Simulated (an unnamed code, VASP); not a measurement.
## One calculation of TaN, two programs

File INCAR:

```
SYSTEM = TaN
PREC = Accurate
ENCUT = 600
EDIFF = 1E-6
ISMEAR = -1
SIGMA = 1.0
LREAL = .FALSE.
LASPH = .TRUE.
NELM = 100
ALGO = Normal
ISIF = 3
LWAVE = .FALSE.
LCHARG = .FALSE.
GGA = PS
IBRION = 2
NSW = 80
EDIFFG = -0.005
```

File KPOINTS:

```
regular mesh
0
G
  9 9 13
  0 0 0
```

The input POSCAR:

```
TaN
1.0
    5.2084955000      0.0000000000      0.0000000000
   -2.6042477000      4.5106894000      0.0000000000
    0.0000000000      0.0000000000      2.9147478000
Ta N
3 3
Direct
    0.0000000000      0.0000000000      0.0000000000
    0.3333333300      0.6666666700      0.5000000000
    0.6666666700      0.3333333300      0.5000000000
    0.3923921700      0.0000000000      0.0000000000
    0.6076078300      0.6076078300      0.0000000000
    0.0000000000      0.3923921700      0.0000000000
```

Input for the unnamed code:

```yaml
crystal:
  lattice:
    - [5.2084955, 0.0, 0.0]
    - [-2.6042477, 4.5106894, 0.0]
    - [0.0, 0.0, 2.9147478]
  atoms:
    - { symbol: Ta, position: [0.0, 0.0, 0.0] }
    - { symbol: Ta, position: [0.33333333, 0.66666667, 0.5] }
    - { symbol: Ta, position: [0.66666667, 0.33333333, 0.5] }
    - { symbol: "N", position: [0.39239217, 0.0, 0.0] }
    - { symbol: "N", position: [0.60760783, 0.60760783, 0.0] }
    - { symbol: "N", position: [0.0, 0.39239217, 0.0] }
basis:
  ecutwfc: 420
  xc_grid: 2
hamiltonian:
  xc: pbesol
  pseudopotentials: { kind: paw, paw: { folder: soft_1 } }
kpoints:
  mp_grid: { grid: [9, 9, 13] }
scf:
  occupations: { method: fermi_dirac, width: 1.0 }
  max_iter: 120
relax:
  f_tol: 0.005
  max_steps: 60
  cell: {}
output:
  forces: true
  stress: true
checkpoint:
  write: "../cell.run"
  compress: false
  write_wavefunctions: false
  write_every: 100000
```

The cell comes from a database or a generator and needn't be the stable form of this composition.

Alike in both runs: task relaxation of cell and atoms; functional PBEsol; k mesh 9 × 9 × 13; occupations fermi-dirac, width 1 eV; no spin polarisation.

```csv
,VASP,unnamed code
version,VASP 6.6.1,unnamed code
potentials or method,"VASP PAW PBE potentials, release 64 (Ta_pv, N)",plane-wave PAW DFT
plane-wave cutoff (eV),600,420
valence electrons in the cell,48,54
```

|  | VASP | unnamed code | unnamed code less VASP |
| --- | --- | --- | --- |
| relaxed volume (Å³/atom) | 11.58 | 11.67 | +0.084 |
| relaxed cell length with the largest relative difference (Å) | 2.934 | 2.942 | +0.0071 |
| energy change over the relaxation (meV/atom) | -3 | -6 | -2.8 |

The two sets of potentials don't hold the same shells in valence. The unnamed code warned: «pseudo_functional_mismatch».

Caveats: the PAW data sets were made with another functional, which shifts forces and pressure a little (VASP). The runs have no spin-orbit coupling, so splittings on Ta are missing.

How long it took:

|  | unnamed code | VASP |
| --- | --- | --- |
| wall time | 41 s | not given |
| run on | 4 threads | 1 core |
| processor | AMD EPYC 7R43 (Zen 3) | AMD EPYC 7R43 (Zen 3) |
| launch command | `dft run input.yaml --threads 4 --pin off --max-ram 9420MiB --backend cpu --events-out ev --progress --plain --runs-dir out` | `mpirun -np 1 vasp_std > vasp.out` |

Each run was timed once on a shared host, so it is rough. The unnamed code's time covers its whole relaxation, of 8 steps. The unnamed code was a development build. These times show the scale of the cost.

A closer look at the VASP input:

The output of the VASP run above holds a warning:

```
Your highest band is occupied at some k-points! Unless you are
performing a calculation for an insulator or semiconductor, without
unoccupied bands, you have included TOO FEW BANDS!! Please increase
the parameter NBANDS in file INCAR to ensure that the highest band
is unoccupied at all k-points. It is always recommended to include
a few unoccupied bands to accelerate the convergence of
molecular-dynamics runs (even for insulators or semiconductors),
since the presence of unoccupied bands improves wavefunction
prediction and helps to suppress 'band-crossings'.
```

With 28 bands the highest one wasn't always empty. A run without an empty band can't tell whether further states should be occupied, and if they should, its results are off.

The run was repeated with this line in the INCAR, all else as before:

```
NBANDS = 40
```

The warning no longer appears.

|  | first run | second run |
| --- | --- | --- |
| energy per atom, σ → 0 (eV) | -11.8194 | -11.7553 |
| relaxed volume per atom (Å³) | 11.58 | 11.70 |
| relaxed length of the third cell vector (Å) | 2.934 | 2.944 |

With the change the energy per atom rises by 0.0641 eV and the relaxed volume per atom grows by 0.12 Å³ (1.0 %). A relaxation stops anywhere within its force threshold, so in a soft cell part of that change may come from there. As far as this setting goes, the second run's values are the better ones. The other settings and the input cell are as before, and weren't tested.

Both runs used VASP 6.6.1, the later one in a build with local bug fixes that don't change this comparison.
